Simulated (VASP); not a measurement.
# MgO (de600) (Fm-3m) in VASP: a series of runs

Runs on MgO (de600). Level: LDA. Tasks: relaxation of cell and atoms, single point.

Program: VASP 6.6.1. These are calculated values, not measurements. Logs are shortened: lines on timing, memory, paths and dates and some standing lists are left out, and cuts for length are marked.

### Step 1. The cell of the first run

Symmetry: Fm-3m, No. 225, cubic system. The conventional cell has a = 4.161 Å, b = 4.161 Å, c = 4.161 Å, α = 90.00°, β = 90.00°, γ = 90.00°. Mg (site symmetry m-3m) has 6 O at 2.08 Å within 2.8 Å. O (site symmetry m-3m) has 6 Mg at 2.08 Å within 2.8 Å.

### Step 2. Relaxation of cell and atoms, LDA

Contents of INCAR:

```
SYSTEM = MgO
  ALGO = Normal
  EDIFF = 1E-6
  EDIFFG = -0.002
  ENCUT = 600
  GGA = CA
  IBRION = 2
  ISIF = 3
  ISMEAR = 0
  LASPH = .True.
  LCHARG = .False.
  LREAL = .False.
  LWAVE = .False.
  NELM = 60
  NSW = 100
  PREC = Accurate
  SIGMA = 0.02
```

Contents of KPOINTS:

```
k-points
0
Gamma
  8 8 8
  0 0 0
```

Contents of POSCAR:

```
MgO
1.0
    0.0000000000      2.0805909298      2.0805909298
    2.0805909298      0.0000000000      2.0805909298
    2.0805909298      2.0805909298      0.0000000000
Mg O
1 1
Direct
    0.0000000000      0.0000000000      0.0000000000
    0.5000000000      0.5000000000      0.5000000000
```

Potentials or basis: VASP PAW LDA potentials, release 64 (Mg, O).

On the command line:

```
$ cat potpaw_LDA.64/Mg/POTCAR potpaw_LDA.64/O/POTCAR > POTCAR
$ mpirun -np 1 vasp_std > vasp.out
```

OUTCAR:

```text
SYSTEM = MgO
   EDIFF = 1E-6
   EDIFFG = -0.002
   ENCUT = 600
   GGA = CA
   IBRION = 2
   ISIF = 3
   ISMEAR = 0
   LASPH = .True.
   LREAL = .False.
   NELM = 60
   NSW = 100
   PREC = Accurate

 ion  position               nearest neighbor table
   1  0.000  0.000  0.000-   2 2.08   2 2.08   2 2.08   2 2.08   2 2.08   2 2.08
   2  0.500  0.500  0.500-   1 2.08   1 2.08   1 2.08   1 2.08   1 2.08   1 2.08

  LATTYP: Found a face centered cubic cell.
 ALAT       =     4.1611818596

  Lattice vectors:

 A1 = (   0.0000000000,   2.0805909298,   2.0805909298)
 A2 = (   2.0805909298,   0.0000000000,   2.0805909298)
 A3 = (   2.0805909298,   2.0805909298,   0.0000000000)

Analysis of symmetry for initial positions (statically):
=====================================================================
 Subroutine PRICEL returns:
 Original cell was already a primitive cell.

 Routine SETGRP: Setting up the symmetry group for a
 face centered cubic supercell.

 Subroutine GETGRP returns: Found 48 space group operations
 (whereof 48 operations were pure point group operations)
 out of a pool of 48 trial point group operations.

The static configuration has the point symmetry O_h .

Analysis of symmetry for dynamics (positions and initial velocities):
=====================================================================
 Subroutine PRICEL returns:
 Original cell was already a primitive cell.

 Routine SETGRP: Setting up the symmetry group for a
 face centered cubic supercell.

 Subroutine GETGRP returns: Found 48 space group operations
 (whereof 48 operations were pure point group operations)
 out of a pool of 48 trial point group operations.

The dynamic configuration has the point symmetry O_h .

 Subroutine INISYM returns: Found 48 space group operations
 (whereof 48 operations are pure point group operations),
 and found     1 'primitive' translations

----------------------------------------------------------------------------------------

                                     Primitive cell

  volume of cell :      18.0132

  direct lattice vectors                    reciprocal lattice vectors
     0.000000000  2.080590930  2.080590930    -0.240316341  0.240316341  0.240316341
     2.080590930  0.000000000  2.080590930     0.240316341 -0.240316341  0.240316341
     2.080590930  2.080590930  0.000000000     0.240316341  0.240316341 -0.240316341

  length of vectors
     2.942399911  2.942399911  2.942399911     0.416240113  0.416240113  0.416240113

  position of ions in fractional coordinates (direct lattice)
     0.000000000  0.000000000  0.000000000
     0.500000000  0.500000000  0.500000000

  ion indices of the primitive-cell ions
   primitive index   ion index
                 1           1
                 2           2

----------------------------------------------------------------------------------------

 KPOINTS: k-points

Automatic generation of k-mesh.
 Grid dimensions read from file:
 generate k-points for:    8    8    8

 Generating k-lattice:

  Cartesian coordinates                     Fractional coordinates (reciprocal lattice)
    -0.030039543  0.030039543  0.030039543     0.125000000  0.000000000  0.000000000
     0.030039543 -0.030039543  0.030039543     0.000000000  0.125000000  0.000000000
     0.030039543  0.030039543 -0.030039543     0.000000000  0.000000000  0.125000000

  Length of vectors
     0.052030014  0.052030014  0.052030014

  Shift w.r.t. Gamma in fractional coordinates (k-lattice)
     0.000000000  0.000000000  0.000000000

 Subroutine IBZKPT returns following result:
 ===========================================

 Found     29 irreducible k-points:

 Following reciprocal coordinates:
            Coordinates               Weight
  0.000000  0.000000  0.000000      1.000000
  0.125000  0.000000  0.000000      8.000000
  0.250000  0.000000  0.000000      8.000000
  0.375000  0.000000  0.000000      8.000000
  0.500000  0.000000  0.000000      4.000000
  0.125000  0.125000  0.000000      6.000000
[... 16 lines left out ...]
  0.500000  0.250000  0.125000     48.000000
 -0.375000  0.250000  0.125000     24.000000
 [... further k-points ...]
   k-points           NKPTS =     29   k-points in BZ     NKDIM =     29   number of bands    NBANDS=      8
   number of dos      NEDOS =    301   number of ions     NIONS =      2
   total plane-waves  NPLWV =  13824
   dimension x,y,z NGX =    24 NGY =   24 NGZ =   24
   dimension x,y,z NGXF=    48 NGYF=   48 NGZF=   48
   ions per type =               1   1
   NGX,Y,Z   is equivalent  to a cutoff of  13.56, 13.56, 13.56 a.u.
   NGXF,Y,Z  is equivalent  to a cutoff of  27.12, 27.12, 27.12 a.u.
 SYSTEM =  MgO
   PREC   = accura    normal or accurate (medium, high low for compatibility)
   ISTART =      0    job   : 0-new  1-cont  2-samecut
   ICHARG =      2    charge: 1-file 2-atom 10-const
   ISPIN  =      1    spin polarized calculation?
   LNONCOLLINEAR =      F non collinear calculations
   LSORBIT =      F    spin-orbit coupling
   LASPH  =      T    aspherical Exc in radial PAW
   ENCUT  =  600.0 eV  44.10 Ry    6.64 a.u.   5.88  5.88  5.88*2*pi/ulx,y,z
   NELM   =     60;   NELMIN=  2; NELMDL= -5     # of ELM steps
   EDIFF  = 0.1E-05   stopping-criterion for ELM
   LREAL  =      F    real-space projection
   EDIFFG = -.2E-02   stopping-criterion for IOM
   NSW    =    100    number of steps for IOM
   IBRION =      2    ionic relax: 0-MD 1-quasi-New 2-CG
   NFREE  =      1    steps in history (QN), initial steepest desc. (CG)
   ISIF   =      3    stress and relaxation
   ISYM   =      2    0-nonsym 1-usesym 2-fastsym
   POTIM  = 0.5000    time-step for ionic-motion
   TEBEG  =    0.0;   TEEND  =   0.0 temperature during run
   PSTRESS=    0.0 pullay stress
   NELECT =       8.0000    total number of electrons
   NUPDOWN=      -1.0000    fix difference up-down
   EMIN   =  10.00;   EMAX   =-10.00  energy-range for DOS
   EFERMI =   0.00;   METHOD = LEGACY
   ISMEAR =     0;   SIGMA  =   0.02  broadening in eV -4-tet -1-fermi 0-gaus
   EFERMI_NEDOS =   21; number of points for ismear=-14 and -15
   IALGO  =     38    algorithm
   IMIX   =      4    mixing-type and parameters
     AMIX     =   0.40;   BMIX     =  1.00
     AMIX_MAG =   1.60;   BMIX_MAG =  1.00
  volume/ion in A,a.u.               =       9.01        60.78
  Fermi-wavevector in a.u.,A,eV,Ry     =   1.249036  2.360335 21.226310  1.560090
  Thomas-Fermi vector in A             =   2.383095
   LORBIT       =      0    0 simple, 1 ext, 2 COOP (PROOUT), +10 PAW based schemes
   GGA     = CA    functional components
   LHFCALC =     F    Hartree Fock is set to
   AEXX    =    0.0000 exact exchange contribution
   IVDW    =     0    specifies the selected vdW correction
   LEPSILON=     F    determine dielectric tensor
   LRPA    =     F    only Hartree local field effects (RPA)
 conjugate gradient relaxation of ions
 non-spin polarized calculation
 Gauss-broadening in eV      SIGMA  =   0.02
  energy-cutoff  :      600.00
  volume of cell :       18.01
 maximum number of plane-waves:       620
   NGX = 11   NGY = 11   NGZ = 11

--------------------------------------- Ionic step        1  -------------------------------------------

 number of electron       8.0000001 magnetization

 Free energy of the ion-electron system (eV)
  ---------------------------------------------------
  ext. energy  EPLUGINS =         0.00000000
  ---------------------------------------------------
  free energy    TOTEN  =       -13.44791824 eV

  energy without entropy =      -13.44791824  energy(sigma->0) =      -13.44791824

------------------------ aborting loop because EDIFF is reached ----------------------------------------

  FORCE on cell =-STRESS in cart. coord.  units (eV):
  Direction    XX          YY          ZZ          XY          YZ          ZX
  --------------------------------------------------------------------------------------
  -------------------------------------------------------------------------------------
  Total       -0.2444512     -0.2444512     -0.2444512      0.0000000      0.0000000      0.0000000
  in kB      -21.7426576    -21.7426576    -21.7426576      0.0000000      0.0000000      0.0000000
  external PRESSURE =     -21.7426576 kB  Pullay stress =       0.0000000 kB
[... 57 lines left out ...]
  energy  without entropy=      -13.4492272356  energy(sigma->0) =      -13.44922724

--------------------------------------- Ionic step        3  -------------------------------------------

 number of electron       7.9999999 magnetization

 Free energy of the ion-electron system (eV)
  ---------------------------------------------------
  ext. energy  EPLUGINS =         0.00000000
  ---------------------------------------------------
  free energy    TOTEN  =       -13.44948706 eV

  energy without entropy =      -13.44948706  energy(sigma->0) =      -13.44948706

 E-fermi :   3.4136     XC(G=0): -11.8309

 val. band max:        3.2612602709   @ k =   0.0000   0.0000   0.0000
 cond. band min:       8.4136044514   @ k =   0.0000   0.0000   0.0000
 fundamental gap:      5.1523441805
 Fermi energy:         3.4136345270

 k-point     1 :       0.0000    0.0000    0.0000
  band No.  band energies     occupation
      1     -14.0050      2.00000
      2       3.2613      2.00000
      3       3.2613      2.00000
      4       3.2613      2.00000
      5       8.4136      0.00000
      6      19.0556      0.00000
      7      19.0556      0.00000
      8      19.0556      0.00000
[... 243 lines left out ...]
 k-point    24 :      -0.3750    0.2500    0.1250
  band No.  band energies     occupation
      1     -12.3500      2.00000
      2      -1.0105      2.00000
      3       1.1756      2.00000
      4       2.1863      2.00000
      5      13.1094      0.00000
      6      15.7195      0.00000
      7      16.9939      0.00000
      8      20.4522      0.00000

 [... further k-points ...]
[... 5 lines left out ...]
  --------------------------------------------------------------------------------------
  -------------------------------------------------------------------------------------
  Total        0.0007140      0.0007140      0.0007140     -0.0000000     -0.0000000      0.0000000
  in kB        0.0643139      0.0643139      0.0643139     -0.0000000     -0.0000000      0.0000000
  external PRESSURE =       0.0643139 kB  Pullay stress =       0.0000000 kB
[... 17 lines left out ...]
  FREE ENERGIE OF THE ION-ELECTRON SYSTEM (eV)
  ---------------------------------------------------
  free  energy   TOTEN  =       -13.4494870593 eV

  energy  without entropy=      -13.4494870593  energy(sigma->0) =      -13.44948706

 reached required accuracy - stopping structural energy minimisation
```

It took 10 s on 1 thread of Intel Xeon Platinum 8259CL at 2.50GHz (Skylake/Cascade Lake), shared host; peak memory 0.13 GiB.

Results:

* Free energy: -13.4495 eV
* Relaxed volume: 8.89 Å³/atom
* Relaxed cell: a = 2.930 Å, b = 2.930 Å, c = 2.930 Å, α = 60.00°, β = 60.00°, γ = 60.00°
* Space group after relaxing (to 0.05 Å): Fm-3m (No. 225)
* Energy gained by relaxing: 0.8 meV/atom
* Ionic steps: 3
* Pressure after relaxing: 0.0 GPa
* Band gap on the k mesh: 5.15 eV, direct

The path:
```tsv
step	energy change (eV)	largest force (eV/Å)	pressure (GPa)	volume (Å³)
1	0.0000	0.0000	-2.17	18.01
2	-0.0013	0.0000	0.92	17.70
3	-0.0016	0.0000	0.01	17.79
```

Final structure:
```yaml
crystal:
  lattice:
    - [0.00000, 2.07181, 2.07181]
    - [2.07181, 0.00000, 2.07181]
    - [2.07181, 2.07181, 0.00000]
  atoms:
    - { symbol: Mg, position: [0.00000, 0.00000, 0.00000] }
    - { symbol: O, position: [0.50000, 0.50000, 0.50000] }
```

LDA usually gives volumes a few per cent too small. Zero-point motion and thermal expansion aren't in these numbers.

(Continued in part 2 of 2.)
